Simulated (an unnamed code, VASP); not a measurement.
## KGeF3 in two plane-wave programs

One calculation is typed for both programs; each brings its own data sets. How far apart do they land? The cell is taken from a series of runs on this material, whose earlier steps may have relaxed, scaled, displaced or heated it; both programs get it as it stands.

Method: plane waves, with VASP 6.6.1 beside it; PBE, in the unnamed code.

The structure was built from a prototype and need not be the compound's stable phase.

## (1) The starting structure

Symmetry: Pm-3m, No. 221, cubic system. The conventional cell has a = 4.450 Å, b = 4.450 Å, c = 4.450 Å, α = 90.00°, β = 90.00°, γ = 90.00°. Nearest to Ge lie 6 F at 2.23 Å. K has 12 F at 3.15 Å nearest. Nearest to F lie 2 Ge at 2.23 Å and 4 K at 3.15 Å. As first built, before any earlier steps moved the atoms or strained the cell (in the runner's words): all Pb replaced by Ge and Rb replaced by K in the Pm-3m structure of RbPbF3. Farther neighbours and most contacts between anions are not listed.

As a file:

```cif
data_structure
_symmetry_space_group_name_H-M 'Pm-3m'
_symmetry_Int_Tables_number 221
_cell_length_a 4.4505
_cell_length_b 4.4505
_cell_length_c 4.4505
_cell_angle_alpha 90.000
_cell_angle_beta 90.000
_cell_angle_gamma 90.000
_cell_volume 88.15
loop_
_atom_site_label
_atom_site_type_symbol
_atom_site_symmetry_multiplicity
_atom_site_Wyckoff_symbol
_atom_site_fract_x
_atom_site_fract_y
_atom_site_fract_z
_atom_site_occupancy
Ge1 Ge 1 b 0.50000 0.50000 0.50000 1
K1 K 1 a 0.00000 0.00000 0.00000 1
F1 F 3 c 0.50000 0.50000 0.00000 1
```

## (2) VASP: dielectric response, PBE

The response to a field tests empty states and converges slowly with the mesh.

Lines of VASP's logs that name or quote its potential files are left out.

INCAR reads:

```
SYSTEM = KGeF3
PREC = Accurate
ENCUT = 520
EDIFF = 1E-08
NELM = 120
ISMEAR = 0
SIGMA = 0.01
LREAL = .FALSE.
ALGO = Normal
GGA = PE
NBANDS = 28
LORBIT = 11
LWAVE = .FALSE.
LCHARG = .FALSE.
ISIF = 2
LEPSILON = .TRUE.
LASPH = .TRUE.
GGA_COMPAT = .FALSE.
EFERMI = MIDGAP
KPAR = 2
```

POSCAR reads:

```
KGeF3
1.0
    4.4504620161      0.0000000000      0.0000000000
    0.0000000000      4.4504620161      0.0000000000
    0.0000000000      0.0000000000      4.4504620161
Ge K F
1 1 3
Direct
    0.5000000000      0.5000000000      0.5000000000
    0.0000000000      0.0000000000      0.0000000000
    0.5000000000      0.5000000000      0.0000000000
    0.5000000000      0.0000000000      0.5000000000
    0.0000000000      0.5000000000      0.5000000000
```

KPOINTS reads:

```
Automatic mesh
0
Gamma
5 5 5
0 0 0
```

Potentials, in the order of the species: Ge_d, K_sv and F (PBE family, release 64).

On the command line:

```console
$ mpirun -np 2 vasp_std
```

Numbers of over 12 decimals in the logs are rounded to 6 here.

What it wrote:

```text
[banner, memory and clock lines left out]
running    2 mpi-ranks, on    1 nodes
 distrk:  each k-point on    1 cores,    2 groups
 distr:  one band on    1 cores,    1 groups

 POSCAR found type information on POSCAR GeK F
 POSCAR found :  3 types and       5 ions
 LDA part: xc-table for (Slater+PW92), standard interpolation
 POSCAR, INCAR and KPOINTS ok, starting setup
 FFT: planning ... GRIDC
 FFT: planning ... GRID_SOFT
 FFT: planning ... GRID
 WAVECAR not read
 entering main loop
       N       E                     dE             d eps       ncg     rms          rms(c)
DAV:   1     0.473356805336E+03    0.47336E+03   -0.23204E+04   720   0.283E+03
DAV:   2     0.362214095191E+02   -0.43714E+03   -0.42133E+03   688   0.784E+02
DAV:   3    -0.219900744053E+02   -0.58211E+02   -0.57880E+02   604   0.172E+02
DAV:   4    -0.249408032751E+02   -0.29507E+01   -0.29430E+01   744   0.425E+01
DAV:   5    -0.250834821838E+02   -0.14268E+00   -0.14259E+00   916   0.804E+00    0.914E+00
DAV:   6    -0.226981778316E+02    0.23853E+01   -0.97050E+00   768   0.294E+01    0.358E+00
DAV:   7    -0.226810697375E+02    0.17108E-01   -0.56447E-01   616   0.485E+00    0.191E+00
DAV:   8    -0.226658332094E+02    0.15237E-01   -0.10850E-01   640   0.317E+00    0.340E-01
DAV:   9    -0.226653407221E+02    0.49249E-03   -0.14390E-02   904   0.122E+00    0.132E-01
DAV:  10    -0.226658338561E+02   -0.49313E-03   -0.14227E-03   844   0.394E-01    0.475E-02
DAV:  11    -0.226658442857E+02   -0.10430E-04   -0.13857E-04   744   0.947E-02    0.218E-02
DAV:  12    -0.226658462644E+02   -0.19787E-05   -0.10094E-05   856   0.435E-02    0.396E-03
DAV:  13    -0.226658466476E+02   -0.38324E-06   -0.16139E-06   652   0.981E-03    0.139E-03
DAV:  14    -0.226658465957E+02    0.51949E-07   -0.11715E-07   676   0.461E-03    0.455E-04
DAV:  15    -0.226658466341E+02   -0.38418E-07   -0.13783E-08   524   0.978E-04    0.861E-05
DAV:  16    -0.226658466339E+02    0.22465E-09   -0.14533E-09   420   0.359E-04
   1 F= -.22665847E+02 E0= -.22665847E+02  d E =0.000000E+00
 Linear response reoptimize wavefunctions to high precision
DAV:   1    -0.226658466331E+02    0.81400E-09   -0.51134E-10   408   0.267E-04
DAV:   2    -0.226658466330E+02    0.49113E-10   -0.25278E-10   352   0.115E-04
 Linear response G [H, r] |phi>, progress :
  Direction:   1
       N       E                     dE             d eps       ncg     rms
RMM:   1    -0.108909543392E+03   -0.10891E+03    0.12670E+03   756   0.465E+02
RMM:   2    -0.135001057908E+03   -0.26092E+02   -0.66394E+01  1025   0.499E+01
RMM:   3    -0.135394031673E+03   -0.39297E+00   -0.42721E+00  1184   0.100E+01
RMM:   4    -0.135446610038E+03   -0.52578E-01   -0.52741E-01  1235   0.289E+00
RMM:   5    -0.135459948161E+03   -0.13338E-01   -0.11815E-01  1299   0.120E+00
RMM:   6    -0.135466797345E+03   -0.68492E-02   -0.46468E-02  1334   0.635E-01
RMM:   7    -0.135469827006E+03   -0.30297E-02   -0.20909E-02  1364   0.404E-01
RMM:   8    -0.135471548966E+03   -0.17220E-02   -0.14843E-02  1340   0.269E-01
RMM:   9    -0.135472352939E+03   -0.80397E-03   -0.56278E-03  1319   0.183E-01
RMM:  10    -0.135472764613E+03   -0.41167E-03   -0.13433E-02  1299   0.137E-01
RMM:  11    -0.135472864785E+03   -0.10017E-03    0.44210E-03  1250   0.111E-01
RMM:  12    -0.135472896550E+03   -0.31766E-04   -0.15744E-02  1207   0.950E-02
RMM:  13    -0.135473019932E+03   -0.12338E-03    0.59092E-03  1175   0.821E-02
RMM:  14    -0.135473010306E+03    0.96262E-05   -0.14871E-02  1171   0.743E-02
[...]
RMM:  25    -0.135473287700E+03   -0.75626E-05    0.18338E-03  1078   0.268E-02
RMM:  26    -0.135473288227E+03   -0.52667E-06   -0.26684E-03  1072   0.253E-02
RMM:  27    -0.135473294685E+03   -0.64579E-05    0.16586E-03  1082   0.242E-02
RMM:  28    -0.135473293822E+03    0.86271E-06   -0.33933E-03  1064   0.230E-02
RMM:  29    -0.135473296554E+03   -0.27314E-05    0.84591E-04  1061   0.221E-02
RMM:  30    -0.135473297731E+03   -0.11768E-05   -0.35409E-03  1066   0.211E-02
RMM:  31    -0.135473297912E+03   -0.18159E-06    0.85560E-04  1067   0.203E-02
RMM:  32    -0.135473299153E+03   -0.12405E-05   -0.19848E-03  1054   0.197E-02
[...]
RMM:  12    -0.317914961972E+00   -0.55609E-06    0.30467E-06  1054   0.607E-03
RMM:  13    -0.317915473450E+00   -0.51148E-06    0.10501E-05  1029   0.532E-03
RMM:  14    -0.317915695175E+00   -0.22173E-06   -0.24443E-06  1018   0.481E-03
RMM:  15    -0.317915898109E+00   -0.20293E-06    0.17574E-06  1001   0.434E-03
RMM:  16    -0.317916084092E+00   -0.18598E-06   -0.23293E-06   988   0.394E-03
RMM:  17    -0.317916206789E+00   -0.12270E-06    0.14923E-06   965   0.366E-03
RMM:  18    -0.317916308424E+00   -0.10164E-06   -0.26662E-06   965   0.338E-03
RMM:  19    -0.317916408819E+00   -0.10039E-06    0.28009E-06   947   0.314E-03
RMM:  20    -0.317916490076E+00   -0.81257E-07   -0.97634E-07   931   0.290E-03
RMM:  21    -0.317916592226E+00   -0.10215E-06    0.48589E-06   923   0.269E-03
RMM:  22    -0.317916632837E+00   -0.40611E-07   -0.86593E-07   909   0.253E-03
RMM:  23    -0.317916727568E+00   -0.94731E-07    0.32311E-06   887   0.233E-03
RMM:  24    -0.317916758920E+00   -0.31352E-07   -0.13759E-06   856   0.218E-03
RMM:  25    -0.317916803307E+00   -0.44387E-07   -0.43396E-06   844   0.206E-03
[...]
RMM:   1    -0.174082657292E+00   -0.17408E+00    0.16638E+00  1316   0.132E+01
RMM:   2    -0.587482722545E+00   -0.41340E+00   -0.14355E-01  2049   0.144E+00    0.137E+00
RMM:   3    -0.551196130475E+00    0.36287E-01   -0.48369E-02  1789   0.122E+00    0.682E-01
RMM:   4    -0.566536581100E+00   -0.15340E-01   -0.30858E-02  1964   0.102E+00    0.169E-01
RMM:   5    -0.577133816710E+00   -0.10597E-01   -0.35453E-03  2092   0.334E-01    0.277E-02
RMM:   6    -0.578385267844E+00   -0.12515E-02   -0.70519E-04  2236   0.127E-01    0.209E-02
RMM:   7    -0.578865540163E+00   -0.48027E-03   -0.31285E-04  2251   0.727E-02    0.139E-02
RMM:   8    -0.579216228370E+00   -0.35069E-03   -0.11141E-04  2194   0.483E-02    0.627E-03
RMM:   9    -0.579149920140E+00    0.66308E-04   -0.69098E-05  2297   0.336E-02    0.404E-03
RMM:  10    -0.579166345244E+00   -0.16425E-04   -0.35767E-05  2442   0.228E-02    0.432E-03
RMM:  11    -0.579171121240E+00   -0.47760E-05   -0.63776E-06  2383   0.179E-02    0.594E-03
RMM:  12    -0.579168396945E+00    0.27243E-05    0.74154E-06  2346   0.148E-02    0.678E-03
RMM:  13    -0.579173277222E+00   -0.48803E-05   -0.13320E-06  2331   0.126E-02    0.674E-03
RMM:  14    -0.579183500740E+00   -0.10224E-04    0.19257E-05  2248   0.120E-02    0.538E-03
RMM:  15    -0.579184565467E+00   -0.10647E-05    0.10008E-05  2300   0.992E-03    0.405E-03
RMM:  16    -0.579191080373E+00   -0.65149E-05    0.21688E-05  2293   0.860E-03    0.317E-03
RMM:  17    -0.579193973666E+00   -0.28933E-05   -0.24663E-06  2269   0.778E-03    0.260E-03
RMM:  18    -0.579195558223E+00   -0.15846E-05   -0.56851E-06  2249   0.690E-03    0.235E-03
RMM:  19    -0.579196922047E+00   -0.13638E-05   -0.20192E-07  1952   0.621E-03    0.230E-03
RMM:  20    -0.579196551776E+00    0.37027E-06    0.97459E-06  2212   0.588E-03    0.224E-03
 change of polarisation eV/A/(eV/A) component  1 :     1.070    -0.118    -0.085
 dielectric tensor                  component  1 :     3.196    -0.242    -0.175
 Linear response to external field, progress :
  Direction:   2
       N       E                     dE             d eps       ncg     rms          rms(c)
RMM:   1    -0.174275695268E+00   -0.17428E+00    0.16618E+00  1316   0.132E+01
RMM:   2    -0.587532913467E+00   -0.41326E+00   -0.14240E-01  2049   0.144E+00    0.137E+00
RMM:   3    -0.551197471431E+00    0.36335E-01   -0.48369E-02  1789   0.122E+00    0.682E-01
RMM:   4    -0.566514237387E+00   -0.15317E-01   -0.30807E-02  1958   0.102E+00    0.169E-01
RMM:   5    -0.577130422408E+00   -0.10616E-01   -0.35106E-03  2099   0.333E-01    0.276E-02
RMM:   6    -0.578369036351E+00   -0.12386E-02   -0.70341E-04  2229   0.126E-01    0.209E-02
RMM:   7    -0.578852907588E+00   -0.48387E-03   -0.30212E-04  2258   0.723E-02    0.139E-02
RMM:   8    -0.579198754626E+00   -0.34585E-03   -0.11447E-04  2193   0.481E-02    0.629E-03
RMM:   9    -0.579135238272E+00    0.63516E-04   -0.76847E-05  2292   0.335E-02    0.404E-03
RMM:  10    -0.579152129652E+00   -0.16891E-04   -0.60225E-05  2439   0.228E-02    0.427E-03
RMM:  11    -0.579156807766E+00   -0.46781E-05   -0.38790E-05  2378   0.179E-02    0.590E-03
RMM:  12    -0.579153052574E+00    0.37552E-05   -0.74348E-07  2343   0.147E-02    0.689E-03
RMM:  13    -0.579155178257E+00   -0.21257E-05   -0.13479E-05  2304   0.121E-02    0.748E-03
RMM:  14    -0.579165502965E+00   -0.10325E-04    0.52260E-07  2223   0.119E-02    0.623E-03
RMM:  15    -0.579171448442E+00   -0.59455E-05   -0.36457E-06  2267   0.105E-02    0.441E-03
RMM:  16    -0.579176999760E+00   -0.55513E-05    0.10621E-05  2278   0.870E-03    0.330E-03
RMM:  17    -0.579178829561E+00   -0.18298E-05   -0.61424E-07  2255   0.800E-03    0.268E-03
RMM:  18    -0.579181281936E+00   -0.24524E-05   -0.44563E-06  2271   0.704E-03    0.228E-03
RMM:  19    -0.579182358172E+00   -0.10762E-05    0.15914E-06  1995   0.625E-03    0.226E-03
RMM:  20    -0.579182490591E+00   -0.13242E-06    0.42758E-06  1813   0.571E-03    0.235E-03
 change of polarisation eV/A/(eV/A) component  2 :    -0.118     1.070    -0.085
 dielectric tensor                  component  2 :    -0.242     3.196    -0.175
 Linear response to external field, progress :
  Direction:   3
       N       E                     dE             d eps       ncg     rms          rms(c)
RMM:   1    -0.175315860401E+00   -0.17532E+00    0.16514E+00  1316   0.131E+01
RMM:   2    -0.587442012992E+00   -0.41213E+00   -0.14405E-01  2044   0.143E+00    0.137E+00
RMM:   3    -0.551224278611E+00    0.36218E-01   -0.48788E-02  1793   0.122E+00    0.682E-01
RMM:   4    -0.566527909946E+00   -0.15304E-01   -0.30926E-02  1952   0.102E+00    0.169E-01
RMM:   5    -0.577103825423E+00   -0.10576E-01   -0.35587E-03  2090   0.333E-01    0.275E-02
RMM:   6    -0.578401293187E+00   -0.12975E-02   -0.71945E-04  2220   0.126E-01    0.205E-02
RMM:   7    -0.578867416810E+00   -0.46612E-03   -0.29917E-04  2244   0.714E-02    0.136E-02
RMM:   8    -0.579192725305E+00   -0.32531E-03   -0.11613E-04  2182   0.473E-02    0.609E-03
RMM:   9    -0.579142274299E+00    0.50451E-04   -0.78368E-05  2298   0.328E-02    0.390E-03
RMM:  10    -0.579159426631E+00   -0.17152E-04   -0.65762E-05  2430   0.224E-02    0.423E-03
RMM:  11    -0.579164050735E+00   -0.46241E-05   -0.51527E-05  2364   0.178E-02    0.594E-03
RMM:  12    -0.579159302919E+00    0.47478E-05   -0.33458E-06  2300   0.146E-02    0.675E-03
RMM:  13    -0.579166254968E+00   -0.69520E-05   -0.13735E-05  2296   0.127E-02    0.630E-03
RMM:  14    -0.579182208859E+00   -0.15954E-04   -0.42135E-06  2259   0.132E-02    0.477E-03
[...]
RMM:  25    -0.579199607886E+00   -0.13336E-07   -0.47971E-06  1644   0.424E-03    0.208E-04
RMM:  26    -0.579199090696E+00    0.51719E-06    0.49602E-07  1909   0.399E-03    0.249E-04
RMM:  27    -0.579199014735E+00    0.75961E-07   -0.20306E-06  1609   0.377E-03    0.331E-04
RMM:  28    -0.579199170813E+00   -0.15608E-06    0.89677E-07  1749   0.355E-03    0.290E-04
RMM:  29    -0.579199234050E+00   -0.63237E-07   -0.82720E-08  1537   0.336E-03    0.391E-04
RMM:  30    -0.579199385933E+00   -0.15188E-06    0.22822E-06  1522   0.319E-03    0.357E-04
RMM:  31    -0.579199653344E+00   -0.26741E-06   -0.94748E-07  1516   0.305E-03    0.420E-04
RMM:  32    -0.579199771474E+00   -0.11813E-06    0.48270E-06  1524   0.290E-03    0.375E-04
 change of polarisation eV/A/(eV/A) component  3 :    -0.091    -0.112     1.070
 dielectric tensor                  component  3 :    -0.186    -0.231     3.196
 Born effective charges drift removed
```

From OUTCAR (step 2):

```text
ion  position               nearest neighbor table
   1  0.500  0.500  0.500-   3 2.23   4 2.23   5 2.23   3 2.23   4 2.23   5 2.23
   2  0.000  0.000  0.000-
   3  0.500  0.500  0.000-   1 2.23   1 2.23
   4  0.500  0.000  0.500-   1 2.23   1 2.23
   5  0.000  0.500  0.500-   1 2.23   1 2.23

  LATTYP: Found a simple cubic cell.
 ALAT       =     4.4504620161

 Subroutine GETGRP returns: Found 48 space group operations
 (whereof 48 operations were pure point group operations)

The static configuration has the point symmetry O_h .

 Found     10 irreducible k-points:

   k-points           NKPTS =     10   k-points in BZ     NKDIM =     10   number of bands    NBANDS=     28

   dimension x,y,z NGX =    36 NGY =   36 NGZ =   36
   dimension x,y,z NGXF=    72 NGYF=   72 NGZF=   72

   ENCUT  =  520.0 eV  38.22 Ry    6.18 a.u.   8.27  8.27  8.27*2*pi/ulx,y,z

   NELECT =      44.0000    total number of electrons

 k-points in reciprocal lattice and weights: Automatic mesh
   0.00000000  0.00000000  0.00000000       0.008
   0.20000000  0.00000000  0.00000000       0.048
   0.40000000  0.00000000  0.00000000       0.048
   0.20000000  0.20000000  0.00000000       0.096
   0.40000000  0.20000000  0.00000000       0.192
   0.40000000  0.40000000  0.00000000       0.096
   0.20000000  0.20000000  0.20000000       0.064
   0.40000000  0.20000000  0.20000000       0.192
   0.40000000  0.40000000  0.20000000       0.192
   0.40000000  0.40000000  0.40000000       0.064

 average (electrostatic) potential at core
       1 -77.9207       2 -35.9476       3 -78.0874       4 -78.0874       5 -78.0874

  Total       -0.0627498     -0.0627498     -0.0627498      0.0000000      0.0000000     -0.0000000
  in kB       -1.1405333     -1.1405333     -1.1405333      0.0000000      0.0000000     -0.0000000
  external PRESSURE =      -1.1405333 kB  Pullay stress =       0.0000000 kB

  energy-cutoff  :      520.00
  volume of cell :       88.15
      direct lattice vectors                 reciprocal lattice vectors
     4.450462016  0.000000000  0.000000000     0.224695772  0.000000000  0.000000000
     0.000000000  4.450462016  0.000000000     0.000000000  0.224695772  0.000000000
     0.000000000  0.000000000  4.450462016     0.000000000  0.000000000  0.224695772

 POSITION                                       TOTAL-FORCE (eV/Angst)
 -----------------------------------------------------------------------------------
      2.22523      2.22523      2.22523         0.000000      0.000000      0.000000
      0.00000      0.00000      0.00000         0.000000      0.000000      0.000000
      2.22523      2.22523      0.00000         0.000000      0.000000      0.000000
      2.22523      0.00000      2.22523         0.000000      0.000000      0.000000
      0.00000      2.22523      2.22523         0.000000      0.000000      0.000000
 -----------------------------------------------------------------------------------
    total drift:                                0.000000      0.000000      0.000000

 MACROSCOPIC STATIC DIELECTRIC TENSOR (including local field effects in DFT)
 ------------------------------------------------------
           3.196030     0.000000     0.000000
          -0.000000     3.196030     0.000000
           0.000000     0.000000     3.196030
 ------------------------------------------------------

 PIEZOELECTRIC TENSOR (including local field effects)  for field in x, y, z        (C/m^2)
          XX          YY          ZZ          XY          YZ          ZX
  --------------------------------------------------------------------------------
  x     0.00000     0.00000     0.00000     0.00000     0.00000     0.00000
  y     0.00000     0.00000     0.00000     0.00000     0.00000     0.00000
  z     0.00000     0.00000     0.00000     0.00000     0.00000     0.00000

 BORN EFFECTIVE CHARGES (including local field effects) (in |e|, cummulative output)
 ---------------------------------------------------------------------------------
 ion    1
    1     3.63758     0.00000     0.00000
    2     0.00000     3.63758    -0.00000
    3    -0.00000    -0.00000     3.63758
 ion    2
    1     1.19664     0.00000    -0.00000
    2    -0.00000     1.19664    -0.00000
    3    -0.00000     0.00000     1.19664
 ion    3
    1    -0.57137    -0.00000    -0.00000
    2    -0.00000    -0.57137     0.00000
    3    -0.00000     0.00000    -3.69149
 ion    4
    1    -0.57137    -0.00000    -0.00000
    2    -0.00000    -3.69149     0.00000
    3     0.00000     0.00000    -0.57137
 ion    5
    1    -3.69149    -0.00000     0.00000
    2     0.00000    -0.57137    -0.00000
    3    -0.00000     0.00000    -0.57137
```

## Correction: too coarse a k mesh for the dielectric tensor

The dielectric tensor of VASP's dielectric run in step 2 comes from a 5×5×5 mesh. It converges far more slowly with the k mesh than the energy does, because the transitions with the least energy weigh most and often lie in a small part of the zone. VASP doesn't warn of that, so only denser meshes can show it.

The rerun has a denser mesh.

KPOINTS:

```
Automatic mesh
0
Gamma
10 10 10
0 0 0
```

VASP rounds the bands to 32 for these ranks. The runs of the test:

| run | k mesh | ε∞ xx | Born charge xx of the first K (e) | Born charge xx of the first F (e) | Born charge zz of the first F (e) |
| --- | --- | --- | --- | --- | --- |
| first run | 5×5×5 | 3.196 | 1.197 | -0.571 | -3.691 |
| the same again | 5×5×5 | 3.196 | 1.195 | -0.571 | -3.689 |
| test | 8×8×8 | 3.448 | 1.221 | -0.513 | -3.828 |
| rerun | 10×10×10 | 3.426 | 1.219 | -0.516 | -3.820 |

The last step of the series changes these results by at most 0.022 in ε∞ and 0.008 e, which is about how well the rerun is converged in this setting. The first run was on 2 MPI ranks of Intel Xeon Platinum 8375C at 2.90GHz (Ice Lake), shared host. The new runs used another build of VASP 6.6.1, on 16 MPI ranks of AMD EPYC (Zen 3) in a virtual machine, shared host.

ε∞ xx goes from 3.196 to 3.426 (+7.2 %), the Born charge xx of the first F goes from -0.571 to -0.516 e (-9.6 %) and the Born charge zz of the first F goes from -3.691 to -3.820 e (+3.5 %). The new values replace the first ones. The other numbers above are still those of the first settings.

[end of part 1 of 2]

[Lines on the potential files, build, host, timing and source positions are cut from VASP's logs without a mark.]

[Logs are printed without paths, hosts, clocks, repeated set-up lines and the standing remarks that a program may print on its own settings, such as how far it seeks lower states.]

[Hosts, paths, dates, database ids (printed as entryN), source tags and the programs' standing remarks are cut or masked in the printed files.]

[VASP runs that did not converge can be left out without a line of their own.]
